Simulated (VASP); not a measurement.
# AlN (Fm-3m) in VASP: settings compared

The runs below take AlN through relaxation of cell and atoms, single point, with PBE, PBE+D3(BJ), PBEsol.

All numbers are computed with VASP 6.6.1; they aren't measurements. Logs are shortened: lines on timing, memory, paths and dates and some standing lists are left out, and cuts for length are marked.

## 1. The crystal as given

The structure is cubic, space group Fm-3m (No. 225). Conventional cell: a = 4.069 Å, b = 4.069 Å, c = 4.069 Å, α = 90.00°, β = 90.00°, γ = 90.00°. Al (site symmetry m-3m) has 6 N at 2.03 Å as nearest neighbours. N (site symmetry m-3m) has 6 Al at 2.03 Å as nearest neighbours.

Measurements of this composition are mostly on another form, of space group No. 186.

## 2. Relaxation of cell and atoms, PBE

INCAR

```
SYSTEM = AlN
ALGO = Normal
EDIFF = 1E-7
EDIFFG = -0.005
ENCUT = 600
GGA = PE
IBRION = 2
ISIF = 3
ISMEAR = 0
LASPH = .TRUE.
LCHARG = .FALSE.
LREAL = .FALSE.
LWAVE = .FALSE.
NELM = 80
NSW = 90
PREC = Accurate
SIGMA = 0.02
```

KPOINTS

```
k-points
0
G
  10 10 10
  0 0 0
```

POSCAR

```
AlN
1.0
    0.0000000000      2.0345180000      2.0345180000
    2.0345180000      0.0000000000      2.0345180000
    2.0345180000      2.0345180000      0.0000000000
Al N
1 1
Direct
    0.5000000000      0.5000000000      0.5000000000
    0.0000000000      0.0000000000      0.0000000000
```

Potentials or basis: VASP PAW PBE potentials, release 64 (Al, N).

Launch:

```
cat potpaw_PBE.64/Al/POTCAR potpaw_PBE.64/N/POTCAR > POTCAR
mpirun -np 1 vasp_std > vasp.out
```

OUTCAR:

```text
SYSTEM = AlN
   EDIFF = 1E-7
   EDIFFG = -0.005
   ENCUT = 600
   GGA = PE
   IBRION = 2
   ISIF = 3
   ISMEAR = 0
   LASPH = .TRUE.
   LREAL = .FALSE.
   NELM = 80
   NSW = 90
   PREC = Accurate

 ion  position               nearest neighbor table
   1  0.500  0.500  0.500-   2 2.03   2 2.03   2 2.03   2 2.03   2 2.03   2 2.03
   2  0.000  0.000  0.000-   1 2.03   1 2.03   1 2.03   1 2.03   1 2.03   1 2.03

  LATTYP: Found a face centered cubic cell.
 ALAT       =     4.0690360000

  Lattice vectors:

 A1 = (   0.0000000000,   2.0345180000,   2.0345180000)
 A2 = (   2.0345180000,   0.0000000000,   2.0345180000)
 A3 = (   2.0345180000,   2.0345180000,   0.0000000000)

Analysis of symmetry for initial positions (statically):
=====================================================================
 Subroutine PRICEL returns:
 Original cell was already a primitive cell.

 Routine SETGRP: Setting up the symmetry group for a
 face centered cubic supercell.

 Subroutine GETGRP returns: Found 48 space group operations
 (whereof 48 operations were pure point group operations)
 out of a pool of 48 trial point group operations.

The static configuration has the point symmetry O_h .

Analysis of symmetry for dynamics (positions and initial velocities):
=====================================================================
 Subroutine PRICEL returns:
 Original cell was already a primitive cell.

 Routine SETGRP: Setting up the symmetry group for a
 face centered cubic supercell.

 Subroutine GETGRP returns: Found 48 space group operations
 (whereof 48 operations were pure point group operations)
 out of a pool of 48 trial point group operations.

The dynamic configuration has the point symmetry O_h .

 Subroutine INISYM returns: Found 48 space group operations
 (whereof 48 operations are pure point group operations),
 and found     1 'primitive' translations

----------------------------------------------------------------------------------------

                                     Primitive cell

  volume of cell :      16.8428

  direct lattice vectors                    reciprocal lattice vectors
     0.000000000  2.034518000  2.034518000    -0.245758455  0.245758455  0.245758455
     2.034518000  0.000000000  2.034518000     0.245758455 -0.245758455  0.245758455
     2.034518000  2.034518000  0.000000000     0.245758455  0.245758455 -0.245758455

  length of vectors
     2.877242948  2.877242948  2.877242948     0.425666130  0.425666130  0.425666130

  position of ions in fractional coordinates (direct lattice)
     0.500000000  0.500000000  0.500000000
     0.000000000  0.000000000  0.000000000

  ion indices of the primitive-cell ions
   primitive index   ion index
                 1           1
                 2           2

----------------------------------------------------------------------------------------

 KPOINTS: k-points

Automatic generation of k-mesh.
 Grid dimensions read from file:
 generate k-points for:   10   10   10

 Generating k-lattice:

  Cartesian coordinates                     Fractional coordinates (reciprocal lattice)
    -0.024575845  0.024575845  0.024575845     0.100000000  0.000000000  0.000000000
     0.024575845 -0.024575845  0.024575845     0.000000000  0.100000000  0.000000000
     0.024575845  0.024575845 -0.024575845     0.000000000  0.000000000  0.100000000

  Length of vectors
     0.042566613  0.042566613  0.042566613

  Shift w.r.t. Gamma in fractional coordinates (k-lattice)
     0.000000000  0.000000000  0.000000000

 Subroutine IBZKPT returns following result:
 ===========================================

 Found     47 irreducible k-points:

 Following reciprocal coordinates:
            Coordinates               Weight
  0.000000  0.000000  0.000000      1.000000
  0.100000  0.000000  0.000000      8.000000
  0.200000  0.000000  0.000000      8.000000
  0.300000  0.000000  0.000000      8.000000
  0.400000  0.000000  0.000000      8.000000
  0.500000  0.000000  0.000000      4.000000
[... 16 lines left out ...]
  0.300000  0.300000  0.000000      6.000000
  0.400000  0.300000  0.000000     24.000000
 [... further k-points ...]
   k-points           NKPTS =     47   k-points in BZ     NKDIM =     47   number of bands    NBANDS=      8
   number of dos      NEDOS =    301   number of ions     NIONS =      2
   total plane-waves  NPLWV =  13824
   dimension x,y,z NGX =    24 NGY =   24 NGZ =   24
   dimension x,y,z NGXF=    48 NGYF=   48 NGZF=   48
   ions per type =               1   1
   NGX,Y,Z   is equivalent  to a cutoff of  13.87, 13.87, 13.87 a.u.
   NGXF,Y,Z  is equivalent  to a cutoff of  27.73, 27.73, 27.73 a.u.
 SYSTEM =  AlN
   PREC   = accura    normal or accurate (medium, high low for compatibility)
   ISTART =      0    job   : 0-new  1-cont  2-samecut
   ICHARG =      2    charge: 1-file 2-atom 10-const
   ISPIN  =      1    spin polarized calculation?
   LNONCOLLINEAR =      F non collinear calculations
   LSORBIT =      F    spin-orbit coupling
   LASPH  =      T    aspherical Exc in radial PAW
   ENCUT  =  600.0 eV  44.10 Ry    6.64 a.u.   5.75  5.75  5.75*2*pi/ulx,y,z
   NELM   =     80;   NELMIN=  2; NELMDL= -5     # of ELM steps
   EDIFF  = 0.1E-06   stopping-criterion for ELM
   LREAL  =      F    real-space projection
   EDIFFG = -.5E-02   stopping-criterion for IOM
   NSW    =     90    number of steps for IOM
   IBRION =      2    ionic relax: 0-MD 1-quasi-New 2-CG
   NFREE  =      1    steps in history (QN), initial steepest desc. (CG)
   ISIF   =      3    stress and relaxation
   ISYM   =      2    0-nonsym 1-usesym 2-fastsym
   POTIM  = 0.5000    time-step for ionic-motion
   TEBEG  =    0.0;   TEEND  =   0.0 temperature during run
   PSTRESS=    0.0 pullay stress
   NELECT =       8.0000    total number of electrons
   NUPDOWN=      -1.0000    fix difference up-down
   EMIN   =  10.00;   EMAX   =-10.00  energy-range for DOS
   EFERMI =   0.00;   METHOD = LEGACY
   ISMEAR =     0;   SIGMA  =   0.02  broadening in eV -4-tet -1-fermi 0-gaus
   EFERMI_NEDOS =   21; number of points for ismear=-14 and -15
   IALGO  =     38    algorithm
   IMIX   =      4    mixing-type and parameters
     AMIX     =   0.40;   BMIX     =  1.00
     AMIX_MAG =   1.60;   BMIX_MAG =  1.00
  volume/ion in A,a.u.               =       8.42        56.83
  Fermi-wavevector in a.u.,A,eV,Ry     =   1.277321  2.413786 22.198561  1.631548
  Thomas-Fermi vector in A             =   2.409927
   LORBIT       =      0    0 simple, 1 ext, 2 COOP (PROOUT), +10 PAW based schemes
   GGA     = PE    functional components
   LHFCALC =     F    Hartree Fock is set to
   AEXX    =    0.0000 exact exchange contribution
   IVDW    =     0    specifies the selected vdW correction
   LEPSILON=     F    determine dielectric tensor
   LRPA    =     F    only Hartree local field effects (RPA)
 conjugate gradient relaxation of ions
 non-spin polarized calculation
 Gauss-broadening in eV      SIGMA  =   0.02
  energy-cutoff  :      600.00
  volume of cell :       16.84
 maximum number of plane-waves:       588
   NGX = 11   NGY = 11   NGZ = 11

--------------------------------------- Ionic step        1  -------------------------------------------

 number of electron       7.9999999 magnetization

 Free energy of the ion-electron system (eV)
  ---------------------------------------------------
  ext. energy  EPLUGINS =         0.00000000
  ---------------------------------------------------
  free energy    TOTEN  =       -14.54766900 eV

  energy without entropy =      -14.54766900  energy(sigma->0) =      -14.54766900

------------------------ aborting loop because EDIFF is reached ----------------------------------------

  FORCE on cell =-STRESS in cart. coord.  units (eV):
  Direction    XX          YY          ZZ          XY          YZ          ZX
  --------------------------------------------------------------------------------------
  -------------------------------------------------------------------------------------
  Total       -0.0152325     -0.0152325     -0.0152325     -0.0000000      0.0000000      0.0000000
  in kB       -1.4489923     -1.4489923     -1.4489923     -0.0000000      0.0000000      0.0000000
  external PRESSURE =      -1.4489923 kB  Pullay stress =       0.0000000 kB
[... 57 lines left out ...]
  energy  without entropy=      -14.5476703018  energy(sigma->0) =      -14.54767030

--------------------------------------- Ionic step        3  -------------------------------------------

 number of electron       7.9999999 magnetization

 Free energy of the ion-electron system (eV)
  ---------------------------------------------------
  ext. energy  EPLUGINS =         0.00000000
  ---------------------------------------------------
  free energy    TOTEN  =       -14.54767371 eV

  energy without entropy =      -14.54767371  energy(sigma->0) =      -14.54767371

 E-fermi :   9.8979     XC(G=0): -12.1993

 val. band max:        9.7258573281   @ k =   0.0000   0.0000   0.0000
 cond. band min:      14.1550993431   @ k =   0.5000   0.5000   0.0000
 fundamental gap:      4.4292420150
 Fermi energy:         9.8979243760

 k-point     1 :       0.0000    0.0000    0.0000
  band No.  band energies     occupation
      1      -7.6611      2.00000
      2       9.7259      2.00000
      3       9.7259      2.00000
      4       9.7259      2.00000
      5      15.1410      0.00000
      6      21.8331      0.00000
      7      21.8331      0.00000
      8      21.8331      0.00000
[... 243 lines left out ...]
 k-point    24 :       0.4000    0.3000    0.0000
  band No.  band energies     occupation
      1      -4.7106      2.00000
      2       3.9510      2.00000
      3       6.9792      2.00000
      4       7.4870      2.00000
      5      15.7436      0.00000
      6      16.5991      0.00000
      7      21.7268      0.00000
      8      25.1022      0.00000

 [... further k-points ...]
[... 5 lines left out ...]
  --------------------------------------------------------------------------------------
  -------------------------------------------------------------------------------------
  Total        0.0007392      0.0007392      0.0007392      0.0000000      0.0000000     -0.0000000
  in kB        0.0703583      0.0703583      0.0703583      0.0000000      0.0000000     -0.0000000
  external PRESSURE =       0.0703583 kB  Pullay stress =       0.0000000 kB
[... 17 lines left out ...]
  FREE ENERGIE OF THE ION-ELECTRON SYSTEM (eV)
  ---------------------------------------------------
  free  energy   TOTEN  =       -14.5476737133 eV

  energy  without entropy=      -14.5476737133  energy(sigma->0) =      -14.54767371

 reached required accuracy - stopping structural energy minimisation
```

Wall time 5.4 s (1 thread of Intel Xeon 6975P-C (Granite Rapids), shared host); peak memory 0.13 GiB.

What came out:

```
Free energy                            : -14.5477 eV
Relaxed volume                         : 8.42 Å³/atom
Relaxed cell                           : a = 2.877 Å, b = 2.877 Å, c = 2.877 Å, α = 60.00°, β = 60.00°, γ = 60.00°
Space group after relaxing (to 0.05 Å) : Fm-3m (No. 225)
Energy gained by relaxing              : 0.0 meV/atom
Ionic steps                            : 3
Pressure after relaxing                : 0.0 GPa
Band gap on the k mesh                 : 4.43 eV, indirect (least direct gap 5.42 eV)
```

Final structure:
```cif
data_structure
_symmetry_space_group_name_H-M 'P 1'
_symmetry_Int_Tables_number 1
_cell_length_a 2.8767
_cell_length_b 2.8767
_cell_length_c 2.8767
_cell_angle_alpha 60.000
_cell_angle_beta 60.000
_cell_angle_gamma 60.000
_cell_volume 16.83
loop_
_atom_site_label
_atom_site_type_symbol
_atom_site_fract_x
_atom_site_fract_y
_atom_site_fract_z
_atom_site_occupancy
Al1 Al 0.50000 0.50000 0.50000 1
N1 N 0.00000 0.00000 0.00000 1
```

## 3. Relaxation of cell and atoms, PBE+D3(BJ)

Changes to INCAR since step 2:

```diff
@@ -9,2 +9,3 @@
 ISMEAR = 0
+IVDW = 12
 LASPH = .TRUE.
```

KPOINTS is that of step 2.

POSCAR is that of step 2.

Potentials or basis: VASP PAW PBE potentials, release 64 (Al, N).

Launch:

```
cat potpaw_PBE.64/Al/POTCAR potpaw_PBE.64/N/POTCAR > POTCAR
mpirun -np 1 vasp_std > vasp.out
```

It took 6.7 s on 1 thread of Intel Xeon 6975P-C (Granite Rapids), shared host; peak memory 0.15 GiB.

Results (log left out):

```yaml
Free_energy: -15.2234 eV
Relaxed_volume: 8.20 Å³/atom
Relaxed_cell: a = 2.852 Å, b = 2.852 Å, c = 2.852 Å, α = 60.00°, β = 60.00°, γ = 60.00°
Space_group_after_relaxing_to_0.05_Å: Fm-3m (No. 225)
Energy_gained_by_relaxing: 4.8 meV/atom
Ionic_steps: 3
Pressure_after_relaxing: 0.0 GPa
Band_gap_on_the_k_mesh: 4.68 eV, indirect (least direct gap 5.79 eV)
Dispersion_energy_per_atom: -0.342 eV
```

Step by step:
```tsv
step	energy change (eV)	largest force (eV/Å)	pressure (GPa)	volume (Å³)
1	0.0000	0.0000	-6.72	16.84
2	-0.0010	0.0000	6.93	16.00
3	-0.0095	0.0000	-0.02	16.40
```

Final structure:
```yaml
crystal:
  lattice:
    - [0.00000, 2.01652, 2.01652]
    - [2.01652, 0.00000, 2.01652]
    - [2.01652, 2.01652, 0.00000]
  atoms:
    - { symbol: Al, position: [0.50000, 0.50000, 0.50000] }
    - { symbol: N, position: [0.00000, 0.00000, 0.00000] }
```

Levels at points of the mesh, in eV from the valence-band top:
| k point | band 1 | band 2 | band 3 | band 4 | band 5 | band 6 | band 7 | band 8 |
| --- | --- | --- | --- | --- | --- | --- | --- | --- |
| (0.00, 0.00, 0.00) | -17.62 | 0.00 | 0.00 | 0.00 | 5.79 | 12.19 | 12.19 | 12.19 |
| (0.50, 0.00, 0.00) | -14.33 | -8.35 | -1.09 | -1.09 | 6.18 | 11.06 | 11.06 | 13.42 |
| (0.50, 0.50, 0.00) | -13.34 | -7.43 | -2.82 | -2.82 | 4.68 | 5.29 | 14.14 | 17.37 |

A k mesh can miss the band edges. PBE gaps usually lie below the measured ones, often by a third to a half.

[end of part 1 of 3]
